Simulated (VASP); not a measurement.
Here is a VASP 6.6.1 calculation.

INCAR

```
PREC = Accurate
ENCUT = 600
EDIFF = 1E-6
ISMEAR = -1
SIGMA = 0.1
LREAL = False
LASPH = True
NELM = 200
ALGO = Normal
ISIF = 2
LWAVE = False
LCHARG = True
GGA = PE
LELF = True
LVHAR = True
NBANDS = 18
GGA_COMPAT = False
LMAXMIX = 6
```

File KPOINTS:

```
regular mesh
0
Gamma
  1 1 1
```

Contents of POSCAR:

```
PmS
1.0
    0.0000000000      2.8250000000      2.8250000000
    2.8250000000      0.0000000000      2.8250000000
    2.8250000000      2.8250000000      0.0000000000
Pm S
1 1
Direct
    0.0000000000      0.0000000000      0.0000000000
    0.5000000000      0.5000000000      0.5000000000
```

Potentials or basis: VASP PAW PBE potentials, release 64 (Pm, S).

Run with:

```sh
$ cat potpaw_PBE.64/Pm/POTCAR potpaw_PBE.64/S/POTCAR > POTCAR
$ mpirun -np 1 vasp_gam > vasp.out
```

Q: Estimate the pressure.

A: 26.7 GPa.

Caveat: the k points lie up to 1.93 Å⁻¹ apart; spin-orbit coupling is left out, which moves the levels of the heavy elements; without U or exact exchange the f levels are misplaced, which can close gaps and shift moments and volumes. Spin polarisation is off, so any magnetic state and its effect on volume and gap are missing.

Timing: the PBE single point behind this (2 atoms in its input) needed 9.3 s of wall time on one MPI rank of Intel Xeon Platinum 8559C (Emerald Rapids). The host was shared, so the time is rough.

Refining the calculation:

There is a warning in the output of the VASP run above:

```
Your highest band is occupied at some k-points! Unless you are
performing a calculation for an insulator or semiconductor, without
unoccupied bands, you have included TOO FEW BANDS!! Please increase
the parameter NBANDS in file INCAR to ensure that the highest band
is unoccupied at all k-points. It is always recommended to include
a few unoccupied bands to accelerate the convergence of
molecular-dynamics runs (even for insulators or semiconductors),
since the presence of unoccupied bands improves wavefunction
prediction and helps to suppress 'band-crossings'.
```

With 18 bands the highest one wasn't always empty. A run without an empty band can't tell whether further states should be occupied, and if they should, its results are off.

So the calculation was run again with this line in the INCAR, all else as before:

```
NBANDS = 26
```

The warning no longer appears.

|  | first run | second run |
| --- | --- | --- |
| pressure (GPa) | 26.66 | 28.09 |

With the change the pressure rises by 1.43 GPa. As far as this setting goes, the second run's values are the better ones. The other settings and the input cell are as before, and weren't tested.

Both runs used VASP 6.6.1, the later one in a build with local bug fixes that don't change this comparison. The second took 13 s on one core of an Intel Xeon Platinum 8375C, on a shared host.
